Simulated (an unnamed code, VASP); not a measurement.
Ba3O in VASP and in the unnamed code

```xyz
4
Lattice="5.5765 0.0000 0.0000 0.0000 5.5765 0.0000 0.0000 0.0000 5.5765" Properties=species:S:1:pos:R:3 pbc="T T T"
Ba    2.7883    0.0000    0.0000
Ba    0.0000    2.7883    0.0000
Ba    0.0000    0.0000    2.7883
O     0.0000    0.0000    0.0000
```

Alike in both runs: task relaxation of cell and atoms; functional PBE; k mesh 8 × 8 × 8; occupations gaussian, width 0.1 eV; no spin polarisation.

|  | VASP | unnamed code |
| --- | --- | --- |
| version | VASP 6.6.1 | unnamed code |
| potentials or method | VASP PAW PBE potentials, release 64 (Ba_sv, O) | scalar-relativistic, plane waves, PAW |
| plane-wave cutoff (eV) | 600 | 420 |
| valence electrons in the cell | 36 | 36 |

```tsv
	VASP	unnamed code	unnamed code less VASP
gap on the k mesh at the Fermi level, each at its own relaxed structure (eV)	none	none	-
relaxed volume (Å³/atom)	44.53	43.35	-1.178
relaxed length of the cell vector where the two differ most in proportion (Å)	5.627	5.577	-0.0500
```

A gap of «none» marks a metal or a gap that the smearing closes.

Spin-orbit coupling is off throughout. Noted on VASP's run: the highest band isn't always empty, so the run may have too few bands.

How long it took:

|  | VASP | unnamed code |
| --- | --- | --- |
| wall time | not given | 11 s |
| run on | 1 core | 1 thread |
| processor | virtual AMD Turin | Intel Xeon 6975P-C (Granite Rapids) |
| launch command | `mpirun -np 1 vasp_std > vasp.out` | `dft run input.yaml --threads 1 --pin off --max-ram 2560MiB --backend cpu --events-out ev --progress --plain --runs-dir out` |

Each run was timed once on a shared host, so it is rough. The unnamed code's time covers its whole relaxation, of 2 steps. The unnamed code was a development build.

Refining the calculation:

There is a warning in the output of the VASP run above:

```
Your highest band is occupied at some k-points! Unless you are
performing a calculation for an insulator or semiconductor, without
unoccupied bands, you have included TOO FEW BANDS!! Please increase
the parameter NBANDS in file INCAR to ensure that the highest band
is unoccupied at all k-points. It is always recommended to include
a few unoccupied bands to accelerate the convergence of
molecular-dynamics runs (even for insulators or semiconductors),
since the presence of unoccupied bands improves wavefunction
prediction and helps to suppress 'band-crossings'.
```

With 22 bands the highest one wasn't always empty. A run without an empty band can't tell whether further states should be occupied, and if they should, its results are off.

So the calculation was run again with this line in the INCAR, and nothing else changed:

```
NBANDS = 31
```

The warning no longer appears.

|  | first run | second run |
| --- | --- | --- |
| relaxed volume per atom (Å³) | 44.53 | 44.55 |
| relaxed length of the first cell vector (Å) | 5.627 | 5.627 |

Here the values hardly move, which could only be known by checking.

Both runs used VASP 6.6.1, the later one in a build with local bug fixes.
